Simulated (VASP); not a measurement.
## BeSe5: relaxation of cell and atoms with PBE

BeSe5:

```
Be Se
1.0
     3.21521    0.00000    0.00000
     0.00000    3.21521    0.00000
     0.00000    0.00000   11.57114
Be Se
1 5
Direct
  0.50000 0.50000 0.00000
  0.50000 0.50000 0.34358
  0.50000 0.50000 0.65642
  0.00000 0.00000 0.10848
  0.00000 0.00000 0.89152
  0.00000 0.00000 0.50000
```

The cell was built from a structure type or drawn by symmetry, and may not be a known phase.

```yaml
Program: VASP 6.6.1
Task: relaxation of cell and atoms
Functional: PBE
Potentials_or_basis: VASP PAW PBE potentials, release 64 (Be, Se)
Cutoff: 600 eV
k_mesh: 12 × 12 × 4
Occupations: gaussian, width 0.1 eV
Spin: no spin polarisation
Dipole_correction: no
Further_INCAR_settings: ALGO = Normal; EDIFF = 1e-06; IBRION = 2; EDIFFG = -0.01; NSW = 100; ISIF = 3
```

```json
{
 "Relaxed volume": "19.79 Å³/atom",
 "Relaxed cell": "a = 3.236 Å, b = 3.236 Å, c = 11.340 Å, α = 90.00°, β = 90.00°, γ = 90.00°",
 "Space group after relaxing (to 0.1 Å)": "P4/mmm (No. 123)",
 "Energy gained by relaxing": "2.0 meV/atom",
 "Ionic steps": "15",
 "Pressure after relaxing": "0.0 GPa",
 "Largest force after relaxing": "0.007 eV/Å"
}
```

Forces in eV/Å, atoms in the order of the input:
```
Be   0.000  0.000  0.000
Se   0.000  0.000 -0.001
Se   0.000  0.000  0.001
Se   0.000  0.000  0.007
Se   0.000  0.000 -0.007
Se   0.000  0.000  0.000
```

Stress tensor (GPa, compression positive):
```
 0.08  0.00  0.00
 0.00  0.08  0.00
 0.00  0.00 -0.01
```

Step by step:
```tsv
step	energy change (eV)	largest force (eV/Å)	pressure (GPa)	volume (Å³)
1	0.0000	0.0884	-0.11	119.62
2	-0.0073	0.1069	0.17	119.38
3	-0.0077	0.1563	0.24	119.31
4	-0.0100	0.0866	-0.13	119.78
5	-0.0102	0.0547	-0.29	119.99
6	-0.0114	0.0289	-0.12	119.50
7	-0.0115	0.0438	0.02	119.11
8	-0.0116	0.0373	0.00	119.20
9	-0.0116	0.0359	0.00	119.22
10	-0.0115	0.0252	-0.06	119.36
11	-0.0116	0.0342	-0.02	119.24
12	-0.0117	0.0260	-0.03	119.16
13	-0.0118	0.0211	-0.04	119.00
14	-0.0119	0.0093	-0.01	118.90
15	-0.0120	0.0067	0.05	118.75
```

Final structure:
```
CELL_PARAMETERS angstrom
3.23604 0.00000 0.00000
0.00000 3.23604 0.00000
0.00000 0.00000 11.33955
ATOMIC_POSITIONS crystal
Be 0.50000 0.50000 0.00000
Se 0.50000 0.50000 0.34354
Se 0.50000 0.50000 0.65646
Se 0.00000 0.00000 0.11007
Se 0.00000 0.00000 0.88993
Se 0.00000 0.00000 0.50000
```

Levels at points of the mesh, in eV from the Fermi level:
```tsv
k point	band 14	band 15	band 16	band 17	band 18	band 19
(0.00, 0.00, 0.00)	-0.15	-0.15	0.66	0.66	1.29	1.76
(0.50, 0.00, 0.00)	-0.14	0.14	0.70	0.86	1.05	1.07
(0.50, 0.50, 0.00)	-2.93	-2.50	-2.45	-0.96	-0.81	-0.57
(0.00, 0.00, 0.50)	0.23	0.25	0.25	0.58	0.87	1.62
(0.50, 0.00, 0.50)	0.14	0.70	1.05	1.07	1.09	1.15
(0.50, 0.50, 0.50)	-3.51	-2.41	-2.35	-1.53	-0.30	-0.30
```

It took 17 min on 1 thread of Intel(R) Xeon(R) Platinum 8559C (Emerald Rapids) (shared host), peak memory 0.42 GiB.

Caveat: the highest band isn't always empty, so the run may have too few bands.

Refining the calculation:

There is a warning in the output of the VASP run above:

```
Your highest band is occupied at some k-points! Unless you are
performing a calculation for an insulator or semiconductor, without
unoccupied bands, you have included TOO FEW BANDS!! Please increase
the parameter NBANDS in file INCAR to ensure that the highest band
is unoccupied at all k-points. It is always recommended to include
a few unoccupied bands to accelerate the convergence of
molecular-dynamics runs (even for insulators or semiconductors),
since the presence of unoccupied bands improves wavefunction
prediction and helps to suppress 'band-crossings'.
```

With 20 bands the highest one wasn't always empty. A run without an empty band can't tell whether further states should be occupied, and if they should, its results are off.

So the calculation was run again with this line in the INCAR, all else as before:

```
NBANDS = 28
```

The warning no longer appears.

|  | first run | second run |
| --- | --- | --- |
| relaxed volume per atom (Å³) | 19.79 | 19.79 |
| relaxed length of the first cell vector (Å) | 3.236 | 3.236 |
| relaxed length of the third cell vector (Å) | 11.340 | 11.338 |

Here the values hardly move, which could only be known by checking.

Both runs used VASP 6.6.1, the later one in a build with local bug fixes. The second took 19 min on one core of an Intel Xeon 6975P-C, on a shared host.

The calculation was started with:

```sh
cat potpaw_PBE.64/Be/POTCAR potpaw_PBE.64/Se/POTCAR > POTCAR
mpirun -np 1 vasp_std > vasp.out
```
